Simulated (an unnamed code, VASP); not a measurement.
## Eu3Si in VASP and in the unnamed code

```
Eu Si
1.0
     5.03374    0.00000    0.00000
     0.00000    5.03374    0.00000
     0.00000    0.00000    5.03374
Eu Si
3 1
Direct
  0.00000 0.50000 0.50000
  0.50000 0.50000 0.00000
  0.50000 0.00000 0.50000
  0.00000 0.00000 0.00000
```

Alike in both runs: task single point; functional PBE; k mesh 6 × 6 × 6; occupations gaussian, width 0.05 eV; collinear spin; Hubbard terms Eu f U = 6.0 eV.

|  | VASP | unnamed code |
| --- | --- | --- |
| version | VASP 6.6.1 | unnamed code |
| potentials or method | VASP PAW PBE potentials, release 64 (Eu, Si) | scalar-relativistic, plane waves, PAW |
| plane-wave cutoff (eV) | 520 | 420 |
| valence electrons in the cell | 55 | 55 |

```csv
,VASP,unnamed code,unnamed code less VASP
gap on the k mesh at the Fermi level (eV),none,none,-
pressure (GPa),-0.5,-0.5,0.00
net moment per atom (μB),5.42,5.43,+0.008
size of the moment on the site where the two differ most (μB),6.80,7.10,+0.292
```

Site moments also hang on the region over which each program counts them. The programs project onto different local orbitals, so the same U acts differently, and such runs can settle in different states. A gap of «none» marks a metal or a gap that the smearing closes. The unnamed code's warnings: filled band counts differ across k points.

Spin-orbit coupling is off throughout. Noted on VASP's run: too few bands were computed for a metal, which may touch its energy and stress.

Time and hardware:

- unnamed code: 20 s of wall time on 2 threads of an Arm Neoverse V2, started by `dft run input.yaml --threads 2 --pin off --max-ram 2662MiB --backend cpu --events-out ev --progress --plain --runs-dir out`.

Each time is that of a single run on a host shared with other jobs, which can slow it. A run may also have computed things that aren't shown. The unnamed code was a development build. These times show the scale of the cost.

Checking the settings:

The output of the VASP run above holds a warning:

```
Your highest band is occupied at some k-points! Unless you are
performing a calculation for an insulator or semiconductor, without
unoccupied bands, you have included TOO FEW BANDS!! Please increase
the parameter NBANDS in file INCAR to ensure that the highest band
is unoccupied at all k-points. It is always recommended to include
a few unoccupied bands to accelerate the convergence of
molecular-dynamics runs (even for insulators or semiconductors),
since the presence of unoccupied bands improves wavefunction
prediction and helps to suppress 'band-crossings'.
```

With 40 bands the highest one wasn't always empty. A run without an empty band can't tell whether further states should be occupied, and if they should, its results are off.

The run was repeated with this line in the INCAR, all else as before:

```
NBANDS = 56
```

The warning no longer appears.

|  | first run | second run |
| --- | --- | --- |
| size of the cell's net moment (μB) | 21.70 | 21.70 |

Here the values hardly move, which could only be known by checking.

Both runs used VASP 6.6.1, the later one in a build with local bug fixes.
